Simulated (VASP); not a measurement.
# Si3C in VASP: notebook

Aim: see how the results for Si3C move with the level of theory and the settings. Levels: PBEsol, PBE. Tasks: relaxation of cell and atoms.

Everything below comes from runs of VASP 6.6.1. Logs are shortened: lines on timing, memory, paths and dates and some standing lists are left out, and cuts for length are marked.

## Step 1: The structure

It takes space group R3m (No. 160, trigonal). Conventional cell: a = 3.517 Å, b = 3.517 Å, c = 17.232 Å, α = 90.00°, β = 90.00°, γ = 120.00°. Around C (site symmetry 3m) lie 4 Si at 2.15 Å. Si (site symmetry 3m) is surrounded by 4 Si at 2.15 Å. Si (site symmetry 3m) is surrounded by 1 C at 2.15 Å and 3 Si at 2.15 Å. Si (site symmetry 3m) is surrounded by 3 C at 2.15 Å and 1 Si at 2.15 Å.

The cell comes from a database or a generator and needn't be the stable form of this composition.

## Step 2: Relaxation of cell and atoms, PBEsol

INCAR reads:

```
ALGO = Normal
EDIFF = 1E-7
EDIFFG = -0.005
ENCUT = 200
GGA = PS
IBRION = 2
ISIF = 3
ISMEAR = 0
LASPH = True
LCHARG = False
LREAL = False
LWAVE = False
NELM = 80
NSW = 40
PREC = Accurate
SIGMA = 0.02
```

KPOINTS reads:

```
k-points
0
Gamma
  8 8 8
```

POSCAR reads:

```
Si3C
1.0
    0.0000000000     -2.4872308900     -2.4872308900
   -2.4872308900      0.0000000000     -2.4872308900
    2.4872308900      2.4872308900     -4.9744617800
C Si
1 3
Direct
    0.8750000000      0.8750000000      0.3750000000
    0.3750000000      0.3750000000      0.8750000000
    0.7500000000      0.7500000000      0.7500000000
    0.2500000000      0.2500000000      0.2500000000
```

Potentials or basis: VASP PAW PBE potentials, recommended.

On the command line:

```sh
> cat potpaw_PBE.64/C/POTCAR potpaw_PBE.64/Si/POTCAR > POTCAR
> mpirun -np 1 vasp_std > vasp.out
```

OUTCAR:

```text
EDIFF = 1E-7
   EDIFFG = -0.005
   ENCUT = 200
   GGA = PS
   IBRION = 2
   ISIF = 3
   ISMEAR = 0
   LASPH = True
   LREAL = False
   NELM = 80
   NSW = 40
   PREC = Accurate

 ion  position               nearest neighbor table
   1  0.875  0.875  0.375-   3 2.15   4 2.15   4 2.15   4 2.15
   2  0.375  0.375  0.875-   3 2.15   4 2.15   3 2.15   3 2.15
   3  0.750  0.750  0.750-   2 2.15   2 2.15   1 2.15   2 2.15
   4  0.250  0.250  0.250-   1 2.15   1 2.15   1 2.15   2 2.15

  LATTYP: Found a trigonal (rhomboedric) cell.
 ALAT       =     6.0924465530
 COS(alpha) =     0.8333333333

  Lattice vectors:

 A1 = (   2.4872308900,   4.9744617800,  -2.4872308900)
 A2 = (   4.9744617800,   2.4872308900,  -2.4872308900)
 A3 = (   2.4872308900,   2.4872308900,  -4.9744617800)

Analysis of symmetry for initial positions (statically):
=====================================================================
 Subroutine PRICEL returns:
 Original cell was already a primitive cell.

 Routine SETGRP: Setting up the symmetry group for a
 trigonal (rhombohedral) supercell.

 Subroutine GETGRP returns: Found  6 space group operations
 (whereof  6 operations were pure point group operations)
 out of a pool of 12 trial point group operations.

The static configuration has the point symmetry C_3v.

Analysis of symmetry for dynamics (positions and initial velocities):
=====================================================================
 Subroutine PRICEL returns:
 Original cell was already a primitive cell.

 Routine SETGRP: Setting up the symmetry group for a
 trigonal (rhombohedral) supercell.

 Subroutine GETGRP returns: Found  6 space group operations
 (whereof  6 operations were pure point group operations)
 out of a pool of 12 trial point group operations.

The dynamic configuration has the point symmetry C_3v.

 Subroutine INISYM returns: Found  6 space group operations
 (whereof  6 operations are pure point group operations),
 and found     1 'primitive' translations

----------------------------------------------------------------------------------------

                                     Primitive cell

  volume of cell :      61.5472

  direct lattice vectors                    reciprocal lattice vectors
     0.000000000 -2.487230890 -2.487230890     0.100513387 -0.301540160 -0.100513387
    -2.487230890  0.000000000 -2.487230890    -0.301540160  0.100513387 -0.100513387
     2.487230890  2.487230890 -4.974461780     0.100513387  0.100513387 -0.100513387
[... 153 lines left out ...]
  [the row that belongs to the potentials is left out]
  Ewald    -166.32967  -166.32967  -166.32967    -0.00000     0.00000     0.00000
  Hartree    15.24488    15.24488    15.24488    -0.08420     0.08420     0.08420
  E(xc)     -53.21934   -53.21934   -53.21933     0.00110    -0.00110    -0.00110
  Local     -55.88287   -55.88287   -55.88275     0.24655    -0.24648    -0.24648
  n-local   121.40116   120.41506   119.76355    -0.20047    -0.71600     0.39734
  augment   -17.24286   -17.24286   -17.24244     0.02381    -0.02360    -0.02360
  Kinetic   143.24638   143.96418   141.57974    -1.24905    -1.91214     1.26232
  Fock        0.00000     0.00000     0.00000     0.00000     0.00000     0.00000
  -------------------------------------------------------------------------------------
  Total       -2.0708305     -2.0708305     -2.0708305      0.0267296     -0.0267296     -0.0267296
[... 115 lines left out ...]
  FREE ENERGIE OF THE ION-ELECTRON SYSTEM (eV)
  ---------------------------------------------------
  free  energy   TOTEN  =       -25.8516856966 eV

  energy  without entropy=      -25.8512341424  energy(sigma->0) =      -25.85145992

[... ionic steps 4 to 14 ...]

--------------------------------------- Ionic step       15  -------------------------------------------

 number of electron      15.9999998 magnetization

------------------------ aborting loop because EDIFF is reached ----------------------------------------
[... 89 lines left out ...]
--------------------------------------- Ionic step       17  -------------------------------------------

 number of electron      15.9999998 magnetization

 Free energy of the ion-electron system (eV)
  ---------------------------------------------------
  [two terms that belong to the potentials are left out]
  Ewald energy   TEWEN  =      -515.36871413
  -Hartree energ DENC   =       -51.39734700
  -exchange      EXHF   =         0.00000000
  -V(xc)+E(xc)   XCENC  =       -10.30144787
  PAW double counting   =      2631.19769957    -2579.95827409
  entropy T*S    EENTRO =        -0.00024564
  eigenvalues    EBANDS =        33.83801570
  Solvation  Ediel_sol  =         0.00000000
  ext. energy  EPLUGINS =         0.00000000
  ---------------------------------------------------
  free energy    TOTEN  =       -26.13769959 eV

  energy without entropy =      -26.13745395  energy(sigma->0) =      -26.13757677

 E-fermi :   8.9432     XC(G=0): -10.8538

 val. band max:        8.9340137566   @ k =   0.2500   0.2500   0.0000
 cond. band min:       8.9458716074   @ k =  -0.2500  -0.2500   0.2500
 fundamental gap:      0.0118578508
 Fermi energy:         8.9432384014

 k-point     1 :       0.0000    0.0000    0.0000
  band No.  band energies     occupation
      1      -7.0975      2.00000
      2      -3.2341      2.00000
      3      -0.7643      2.00000
      4       5.7304      2.00000
      5       5.7304      2.00000
      6       7.1384      2.00000
      7       9.3104      0.00000
      8      10.5343      0.00000
      9      10.5343      0.00000
     10      11.6544      0.00000
     11      12.8087      0.00000
     12      12.8087      0.00000
[... 331 lines left out ...]
 k-point    24 :       0.3750    0.0000    0.1250
  band No.  band energies     occupation
      1      -5.2255      2.00000
      2      -1.2516      2.00000
      3      -0.0925      2.00000
      4       1.7052      2.00000
      5       3.1523      2.00000
      6       4.3866      2.00000
      7       5.9338      2.00000
      8       8.0543      2.00000
      9       9.6662      0.00000
     10      11.1827      0.00000
     11      12.2522      0.00000
     12      12.6488      0.00000

 [... further k-points ...]
[... 5 lines left out ...]
  --------------------------------------------------------------------------------------
  [the row that belongs to the potentials is left out]
  Ewald    -171.78973  -171.78973  -171.78973    -3.23239     3.23239     3.23239
  Hartree    17.13209    17.13209    17.13209    -6.83252     6.83252     6.83252
  E(xc)     -54.46076   -54.46076   -54.46075    -0.12330     0.12330     0.12330
  Local     -53.72606   -53.72606   -53.72593    10.11713   -10.11711   -10.11711
  n-local   116.09840   115.49663   116.01650     1.80045    -2.48099    -1.49814
  augment   -17.07372   -17.07372   -17.07378    -0.03566     0.03559     0.03559
  Kinetic   150.21059   151.21595   149.94780    -1.06754     1.42533     2.97506
  Fock        0.00000     0.00000     0.00000     0.00000     0.00000     0.00000
  -------------------------------------------------------------------------------------
  Total        0.0026638      0.0026638      0.0026638     -0.0028226      0.0028226      0.0028226
[... 21 lines left out ...]
  FREE ENERGIE OF THE ION-ELECTRON SYSTEM (eV)
  ---------------------------------------------------
  free  energy   TOTEN  =       -26.1376995902 eV

  energy  without entropy=      -26.1374539491  energy(sigma->0) =      -26.13757677

 reached required accuracy - stopping structural energy minimisation
```

Wall time 55 s (1 thread of Intel Xeon Platinum 8375C at 2.90GHz (Ice Lake), shared host); peak memory 0.12 GiB.

Results:

- Free energy: -26.1377 eV
- Relaxed volume: 13.47 Å³/atom
- Relaxed cell: a = 3.258 Å, b = 3.258 Å, c = 6.156 Å, α = 74.65°, β = 74.65°, γ = 60.00°
- Space group after relaxing: R3m (No. 160)
- Energy gained by relaxing: 368.7 meV/atom
- Ionic steps: 17
- Pressure after relaxing: 0.0 GPa
- Band gap on the k mesh: none (metal or under the smearing width)

Forces in eV/Å, atoms in the order of the input:
```
C   -0.001 -0.001  0.001
Si   0.000  0.000  0.000
Si  -0.001 -0.001  0.001
Si   0.002  0.002 -0.002
```

Step by step:
```
step  energy change (eV)  largest force (eV/Å)  pressure (GPa)  volume (Å³)
   1              0.0000                4.7065           -5.39        61.55
   2             -1.1839                1.6880           -2.03        57.05
   3             -1.1887                1.7941           -1.53        56.77
   4             -1.3695                0.7058           -0.48        55.09
   5             -1.3699                1.8162            0.45        54.32
   6             -1.3795                1.1737           -0.12        54.74
   7             -1.4630                0.4202           -0.16        53.84
   8             -1.4630                0.4206           -0.16        53.83
   9             -1.4714                0.2564            0.26        53.80
  10             -1.4726                0.1825            0.50        53.78
  11             -1.4744                0.0484           -0.09        53.96
  12             -1.4744                0.0385           -0.13        53.98
  13             -1.4746                0.0243           -0.10        53.95
  14             -1.4747                0.0286           -0.08        53.94
  15             -1.4747                0.0123            0.00        53.91
  16             -1.4747                0.0135            0.01        53.90
  17             -1.4747                0.0028            0.01        53.89
```

Final structure:
```yaml
crystal:
  lattice:
    - [0.00000, -2.30398, -2.30398]
    - [-2.30398, 0.00000, -2.30398]
    - [2.61627, 2.61627, -4.92025]
  atoms:
    - { symbol: C, position: [0.87545, 0.87545, 0.37366] }
    - { symbol: Si, position: [0.36811, 0.36811, 0.89568] }
    - { symbol: Si, position: [0.76827, 0.76827, 0.69519] }
    - { symbol: Si, position: [0.23818, 0.23818, 0.28547] }
```

Levels at points of the mesh, in eV from the Fermi level:
| k point | band 5 | band 6 | band 7 | band 8 | band 9 | band 10 | band 11 | band 12 |
| --- | --- | --- | --- | --- | --- | --- | --- | --- |
| (0.00, 0.00, 0.00) | -3.21 | -1.80 | 0.37 | 1.59 | 1.59 | 2.71 | 3.87 | 3.87 |
| (0.50, 0.00, 0.00) | -5.68 | -4.95 | -4.72 | -1.23 | 0.77 | 1.93 | 2.56 | 4.90 |
| (0.50, 0.50, 0.00) | -4.84 | -4.81 | -2.60 | -0.98 | -0.80 | 0.72 | 2.01 | 3.55 |
| (0.00, 0.00, 0.50) | -3.18 | -3.18 | 1.30 | 1.30 | 1.83 | 2.97 | 4.31 | 4.31 |

Caveat: the PAW data sets were made with another functional, which shifts forces and pressure a little.

[end of part 1 of 2]

The «fundamental gap» in VASP's log is the distance between the sampled levels on either side of the Fermi energy, which even a metal has on a finite mesh.

Follow-up:

There is a fault in the input of the VASP run above. ENCUT = 200 eV lies below the default cutoff (ENMAX) of the C potential. An incomplete basis shows most in the stress, where it acts as a false pressure (Pulay stress), and so also in a relaxed cell. The usual choice for stresses is about 1.3 times the largest ENMAX.

The run was repeated with this line in the INCAR, all else as before:

```
ENCUT = 520
```

|  | first run | second run |
| --- | --- | --- |
| relaxed volume per atom (Å³) | 13.47 | 14.32 |
| relaxed length of the first cell vector (Å) | 3.258 | 3.332 |
| relaxed length of the third cell vector (Å) | 6.156 | 6.262 |

With the change the relaxed volume per atom grows by 0.85 Å³ (6.3 %). As far as this setting goes, the second run's values are the better ones. But the second run ends far from its input cell, whose plane waves it kept, so it should be relaxed again from there. The other settings and the input cell are as before, and weren't tested.

Both runs used VASP 6.6.1, the later one in a build with local bug fixes that don't change this comparison. The second took 208 s on one core of an Intel Xeon 6975P-C, on a shared host.
